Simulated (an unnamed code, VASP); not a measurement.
# C: VASP beside the unnamed code, part 2 of 2

One calculation is typed for both programs; each brings its own data sets. How far apart do they land? The cell is taken from a series of VASP runs on this material, whose earlier steps may have relaxed, scaled or displaced it; both programs get it as it stands. Valence electrons are named where the data sets of a main pair hold unlike numbers.

VASP 6.6.1 and the unnamed code.

So far. Step 3 (unnamed code: single point, PBEsol): The run ends at a pressure of 1.35 GPa, with forces up to 9.9e-4 eV/Å.

## 6. The unnamed code: band structure, PBEsol

Level of this step: the unnamed code beside VASP: Kohn-Sham DFT, plane waves, PBEsol (unnamed code).

Levels along a path test the potential and the projectors away from the mesh points. The cell compared in this pair holds 17.40 Å³, against 17.48 Å³ for the pair before.

The cell is taken from a series of VASP runs on this material, whose earlier steps may have relaxed, scaled or displaced it; both programs get it as it stands.

Contents of input.yaml:

```yaml
crystal:
  lattice:
    - [1.2218887217, 0.709002796, 3.347011]
    - [-1.2218887217, 0.709002796, 3.347011]
    - [0.0, -1.418005592, 3.347011]
  atoms:
    - { symbol: C, position: [0.8335253453, 0.8335253453, 0.8330825552] }
    - { symbol: C, position: [0.1664746547, 0.1664746547, 0.1669174448] }
hamiltonian:
  xc: pbesol
  pseudopotentials: { kind: paw }
kpoints:
  mp_grid: { grid: [14, 14, 14] }
  band_path:
    path:
      - [0.0, 0.0, 0.0]
      - [0.16667, 0.16667, 0.33333]
      - [0.33333, 0.33333, 0.66667]
      - [0.5, 0.5, 1.0]
      - [0.56553, 0.56553, 1.03561]
      - [0.64416, 0.64416, 1.07835]
      - [0.69658, 0.69658, 1.10684]
      - [0.41795, 0.41795, 0.8641]
      - [0.18576, 0.18576, 0.66182]
      - [0.01314, -0.01314, 0.5]
      - [0.07885, -0.07885, 0.5]
      - [0.15769, -0.15769, 0.5]
      - [-0.21731, -0.78269, -0.5]
      - [-0.33846, -0.66154, -0.5]
      - [-0.43942, -0.56058, -0.5]
      - [-0.52621, -0.52621, -0.44758]
      - [-0.59174, -0.59174, -0.31652]
      - [-0.67037, -0.67037, -0.15926]
      - [0.51444, 0.48556, 1.0]
      - [0.55774, 0.44226, 1.0]
      - [0.59383, 0.40617, 1.0]
      - [0.31339, -0.31339, 0.0]
      - [0.18281, -0.18281, 0.0]
      - [0.02612, -0.02612, 0.0]
      - [0.1, 0.0, 0.1]
      - [0.3, 0.0, 0.3]
      - [0.46667, 0.0, 0.46667]
      - [0.0, -0.36667, 0.0]
      - [0.0, -0.2, 0.0]
      - [0.0, 0.0, 0.0]
    npoints: 1
scf:
  occupations: { method: gaussian, width: 0.02 }
  n_extra_bands: 7
output:
  forces: true
  stress: true
  eigenvalues: true
```

Run with:

```bash
> dft run input.yaml --threads 2 --pin off --max-ram 4608MiB --backend cpu --events-out ev --progress --plain --runs-dir out
```

Numbers of over 12 decimals in the logs are rounded to 6 here.

Log:

```text
[...]
Crystal: 2 atoms, lattice volume = 17.398 Å³
Basis set: ecut = 420 eV, 329 PW (Γ), FFT grids on a1−a2, a1−a3, a1, exchange–correlation on 36×36×50 points (8 copies of the dense FFT grid, shifted against one another)
Bands: 11, of which v1, the nominal top of the filled ones, is band 4 counted from 1 (3 counted from 0)
Symmetry: 4 space group operations
[...]
--- Band table (eV; the first three rows and the last of 744) ---
  k-point 0: bands = [-12.7015, 0.3834, 4.0774, 4.1389, 11.0633, 15.5142, 15.5829, 18.6474, ... 3 higher]
  k-point 1: bands = [-12.5775, 0.5095, 3.5868, 3.8835, 11.2394, 15.6036, 16.1031, 18.2074, ... 3 higher]
  k-point 2: bands = [-12.2064, 0.8861, 2.3009, 3.2486, 11.7671, 15.6892, 17.0137, 17.5193, ... 3 higher]
  k-point 743: bands = [-12.3888, -1.6480, 4.0595, 4.1212, 15.4614, 15.5307, 17.4005, 18.8673, ... 3 higher]
[key lines of the parts left out:]
SCF converged after 6 iterations
Free energy (F): -493.374803 eV
Fermi energy:    7.134484 eV
P = ⅓ Tr σ = 3.5113 GPa (35.113 kbar)
```

Elapsed: 9.8 s, on 2 threads of Arm Neoverse N1, shared host; peak memory 0.38 GiB; 19 s of CPU time.

## 7. VASP: band structure, PBEsol

The same cell, functional, mesh and smearing now go to VASP, with its own data sets.

Contents of INCAR:

```
SYSTEM = C
PREC = Accurate
ENCUT = 520
EDIFF = 1E-06
NELM = 100
ISMEAR = 0
SIGMA = 0.02
LREAL = .FALSE.
ALGO = Normal
GGA = PS
NBANDS = 16
LORBIT = 11
LWAVE = .FALSE.
LCHARG = .FALSE.
KPAR = 4
ISIF = 2
```

Contents of POSCAR:

```
C
1.0
    1.2218887217      0.7090027960      3.3470110000
   -1.2218887217      0.7090027960      3.3470110000
    0.0000000000     -1.4180055920      3.3470110000
C
2
Direct
    0.8335253453      0.8335253453      0.8330825552
    0.1664746547      0.1664746547      0.1669174448
```

Contents of KPOINTS:

```
Automatic mesh
0
Gamma
14 14 14
0 0 0
```

Contents of KPOINTS_OPT:

```
Line mode
16
Line-mode
Reciprocal
  0.00000000   0.00000000   0.00000000 GAMMA
  0.50000000   0.50000000   1.00000000 Y

  0.50000000   0.50000000   1.00000000 Y
  0.69658176   0.69658176   1.10683648 F

  0.69658176   0.69658176   1.10683648 F
  0.00000000   0.00000000   0.50000000 L

  0.00000000   0.00000000   0.50000000 L
  0.19711461  -0.19711461   0.50000000 I

 -0.19711461  -0.80288539  -0.50000000 I1
 -0.50000000  -0.50000000  -0.50000000 Z

 -0.50000000  -0.50000000  -0.50000000 Z
 -0.69658176  -0.69658176  -0.10683648 F1

  0.50000000   0.50000000   1.00000000 Y
  0.60826454   0.39173546   1.00000000 X1

  0.39173546  -0.39173546   0.00000000 X
  0.00000000   0.00000000   0.00000000 GAMMA

  0.00000000   0.00000000   0.00000000 GAMMA
  0.50000000   0.00000000   0.50000000 N

  0.00000000  -0.50000000   0.00000000 M
  0.00000000   0.00000000   0.00000000 GAMMA
```

PAW data sets: C (PBE family, release 64).

Run with:

```bash
> mpirun -np 4 vasp_std
```

Log:

```text
[banner, memory and clock lines left out]
running    4 mpi-ranks, on    1 nodes
[...]
[... a notice as in an earlier step ...]

 LDA part: xc-table for (Slater+PW92), standard interpolation
 POSCAR, INCAR and KPOINTS ok, starting setup
[...]
entering main loop
       N       E                     dE             d eps       ncg     rms          rms(c)
DAV:   1     0.569587609983E+01    0.56959E+01   -0.41774E+03 24256   0.455E+02
DAV:   2    -0.200376182661E+02   -0.25733E+02   -0.24749E+02 32568   0.111E+02
DAV:   3    -0.205123675498E+02   -0.47475E+00   -0.47443E+00 26760   0.118E+01
DAV:   4    -0.205133750516E+02   -0.10075E-02   -0.10075E-02 31504   0.688E-01
[...]
DAV:   9    -0.192787434579E+02    0.57798E-03   -0.10646E-03 28768   0.151E-01    0.451E-02
DAV:  10    -0.192787915331E+02   -0.48075E-04   -0.78397E-05 29800   0.485E-02    0.178E-02
DAV:  11    -0.192787922862E+02   -0.75312E-06   -0.20025E-06 29920   0.613E-03
   1 F= -.19278792E+02 E0= -.19278792E+02  d E =-.476092E-34
 Start KPOINTS_OPT (optional k-point list driver)
k-point batch [1-160\160]
       N       E                     dE             ncg
DAV:   1     0.362993580930E+04   -0.52805E+05     5176
DAV:   2    -0.382470974400E+03   -0.40124E+04     6928
DAV:   3    -0.459101688020E+03   -0.76631E+02     5640
DAV:   4    -0.459229630938E+03   -0.12794E+00     6672
DAV:   5    -0.459229906558E+03   -0.27562E-03     5632
DAV:   6    -0.459229907270E+03   -0.71185E-06     5656
```

Parts of OUTCAR (step 7):

```text
  Total        0.8667376      0.3842658      0.1522086      0.0000000      0.0002407      0.0000000
  in kB       79.8197246     35.3878661     14.0172134      0.0000000      0.0221640      0.0000000
  external PRESSURE =      43.0749347 kB  Pullay stress =       0.0000000 kB

 POSITION                                       TOTAL-FORCE (eV/Angst)
 -----------------------------------------------------------------------------------
      0.00000      0.00063      8.36797         0.000000     -0.000006     -0.000793
      0.00000     -0.00063      1.67306         0.000000      0.000006      0.000793
 -----------------------------------------------------------------------------------
    total drift:                               -0.000000     -0.000000      0.000000

  FREE ENERGIE OF THE ION-ELECTRON SYSTEM (eV)
  ---------------------------------------------------
  free  energy   TOTEN  =       -19.2787922862 eV

  energy  without entropy=      -19.2787922862  energy(sigma->0) =      -19.27879229

[... 3 further parts left out ...]
[key lines of the parts left out:]
E-fermi :   4.6333
```

Within 0.02 Å the cell has space group R-3m; at a tight tolerance a small distortion makes it C2/m. The path was typed for another setting of this lattice: F, F1, X, X1 and Y lie outside the first zone, so these labels don't mark the standard points and true extrema may be missed.

## 8. Side by side

Compared:

```
                                        quantity  unnamed  VASP  difference
                                  pressure (GPa)    3.51   4.31       -0.80
pressure without the unnamed code's Pulay correction (GPa)    2.96   4.31       -1.35
                   gap over the path points (eV)   0.109  0.109       0.000
```

Levels at points of the path, from each program's valence-band top (eV; 3 filled, then empty):

```
k (reciprocal lattice)                       unnamed                          VASP
     0.000 0.000 0.000   -6.66 -2.96 -2.90 4.02 8.47   -6.65 -2.94 -2.88 4.03 8.48
     0.167 0.167 0.333   -6.81 -5.32 -4.04 6.93 8.66   -6.81 -5.29 -4.02 6.94 8.67
     0.333 0.333 0.667   -9.70 -5.70 -5.49 5.38 7.98   -9.68 -5.68 -5.48 5.39 8.00
     0.500 0.500 1.000  -13.27 -6.37 -2.77 1.27 7.51  -13.25 -6.34 -2.77 1.27 7.52
     0.566 0.566 1.036  -12.89 -6.35 -2.81 1.42 7.53  -12.87 -6.32 -2.81 1.42 7.54
     0.644 0.644 1.078  -12.10 -6.26 -2.95 1.94 7.61  -12.08 -6.23 -2.95 1.94 7.62
     0.697 0.697 1.107  -11.53 -6.17 -3.08 2.46 7.69  -11.51 -6.14 -3.08 2.46 7.70
     0.418 0.418 0.864  -12.46 -6.30 -3.39 2.12 7.58  -12.45 -6.27 -3.39 2.12 7.59
     0.186 0.186 0.662  -13.14 -6.32 -2.60 2.23 7.81  -13.12 -6.29 -2.60 2.22 7.82
    0.013 -0.013 0.500  -13.35 -6.37 -2.02 2.02 8.00  -13.33 -6.34 -2.02 2.01 8.01
```

Among the levels compared at these points, filled levels agree within 30 meV and empty ones within 23 meV. The unnamed code's pressure holds a Pulay correction of 0.55 GPa; VASP's holds none.

## 9. Summary of results

- difference in gap as sampled (VASP's with further points off the mesh) (single point, PBEsol): 0.61 eV
- difference in pressure (single point, PBEsol): -0.79 GPa
- largest difference of a filled level at the path points (band structure, PBEsol): 30 meV
- difference in pressure (band structure, PBEsol): -0.80 GPa

What this shows: The difference in gap as sampled (VASP's with further points off the mesh) is 0.61 eV (single point, PBEsol), beyond the 0.08 eV picked in this series as the mark of a large difference. Single point, PBEsol, the unnamed code's larger PAW set (cutoff 800 eV): the difference in pressure without the unnamed code's Pulay correction goes from -1.3 to -0.89 GPa. Single point, PBEsol, norm-conserving potentials (cutoff 1116 eV): r.m.s. force difference goes from 0.13 to 0.2 meV/Å; the difference in pressure goes from -0.79 to 0.29 GPa; the difference in pressure without the unnamed code's Pulay correction goes from -1.3 to 0.13 GPa. 2 further pairs of this series are not shown here. Such differences can come from data sets, numerical settings and the points named under the comparisons, not from the functional's error against experiment.

## Rerun: a gap that belongs to the k mesh

Step 2, named below, is in an earlier part.

The gap of VASP's band run in step 7 is read on a 14×14×14 mesh and the further points of KPOINTS_OPT. A mesh only samples the bands, so where they touch or overlap between its points it shows a gap that is too wide, or isn't there at all.

The rerun has a denser mesh, with multiples of six so that it holds the zone's halves and thirds. Changes to INCAR:

```diff
-KPAR = 4
```

KPOINTS:

```
Automatic mesh
0
Gamma
66 66 66
0 0 0
```

Started by `mpirun -np 4 vasp_std`, its self-consistent cycle, ahead of the band path, ends with:

```text
DAV:   9    -0.192783402425E+02    0.57696E-03   -0.10648E-03******   0.151E-01    0.448E-02
DAV:  10    -0.192783883654E+02   -0.48123E-04   -0.78339E-05******   0.485E-02    0.178E-02
DAV:  11    -0.192783891335E+02   -0.76809E-06   -0.20463E-06******   0.619E-03
   1 F= -.19278389E+02 E0= -.19278389E+02  d E =-.260340E-08
```

Before and after:

| run | k mesh | gap (eV) |
| --- | --- | --- |
| first run | 14×14×14 | 0.109 |
| the same again | 14×14×14 | 0.109 |
| test | 24×24×24 | 0.109 |
| test | 42×42×42 | 0.063 |
| rerun | 66×66×66 | 0.076 |

The first run was on 4 MPI ranks of AMD EPYC 7R43 (Zen 3), shared host. The new runs used another build of VASP 6.6.1, and the rerun was on 4 MPI ranks of AMD EPYC (Zen 3) in a virtual machine, shared host.

The same test was made on these other runs of the study:

| run | quantity | first | rerun |
| --- | --- | --- | --- |
| PBEsol run (step 2), rerun on 66×66×66 | gap (eV) | 0.048 | 0.048 |

The gap goes from 0.109 to 0.076 eV (-30.5 %).

The new values don't simply replace the first ones:

- PBEsol band run (step 7). The gap doesn't fall steadily, since each mesh samples other points. Every value is only an upper bound, and the bands may well touch.

## Going back: a gap that belongs to the k points

The gap of VASP's band run in step 7 is read on a 14×14×14 mesh and some extra points. That only samples the bands. Where the band edges lie between the points the gap comes out too wide, and bands that touch or cross can seem to have a gap. VASP doesn't warn of that.

Below, "first run" is VASP's band run in step 7. The reruns are single points on the cell at which that run ended, with a narrow smearing, on meshes that are multiples of six and so hold the zone's halves and thirds. KPOINTS_OPT then adds 5×5×5 grids round the band edges found so far. The grids follow the edges, and get three times finer whenever they enclose them. Changes from the first run's INCAR to the rerun's:

```diff
-SIGMA = 0.02
+SIGMA = 0.01
-KPAR = 4
+KPAR = 2
```

The rerun's KPOINTS:

```
Automatic mesh
0
Gamma
30 30 30
0 0 0
```

KPAR sets how the ranks divide the work, and VASP may round the number of bands up to suit it. The runs side by side ("none" means an overlap, or a gap under 0.02 eV):

| run | k mesh | extra k points | gap (eV) |
| --- | --- | --- | --- |
| first run | 14×14×14 | 160 | 0.109 |
| the same again | 14×14×14 | 160 | 0.109 |
| test | 24×24×24 | 0 | 0.565 |
| test | 30×30×30 | 0 | 0.357 |
| test | 30×30×30 | 125 | 0.109 |
| test | 30×30×30 | 125 | 0.071 |
| test | 30×30×30 | 125 | 0.059 |
| test | 30×30×30 | 125 | 0.059 |
| rerun | 30×30×30 | 125 | none |

The first run was on 4 MPI ranks of AMD EPYC 7R43 (Zen 3), shared host. The later ones used another build of VASP 6.6.1, on AMD EPYC (Zen 3 and Zen 4) in virtual machines on shared hosts, so their times compare only roughly.

The gap of 0.109 eV came from the sampling. With PBEsol, this cell of C has none above 0.02 eV: its bands overlap, touch or nearly touch, so at this level it is a metal or semimetal for practical purposes. Where the text above gives it a gap or calls it not metallic, that holds for the sampled points alone. Effective masses, band edges and slopes of the gap taken at those points don't describe real band edges. Any other gap in this study is an upper bound in the same way, and wasn't redone in this section.

[Lines on the potential files, build, host, timing and source positions are cut from VASP's logs without a mark.]

[Logs are printed without paths, hosts, clocks, repeated set-up lines and the standing remarks that a program may print on its own settings, such as how far it seeks lower states.]

[Hosts, paths, dates, database ids (printed as entryN), source tags and the programs' standing remarks are cut or masked in the printed files.]

[VASP runs that did not converge can be left out without a line of their own.]
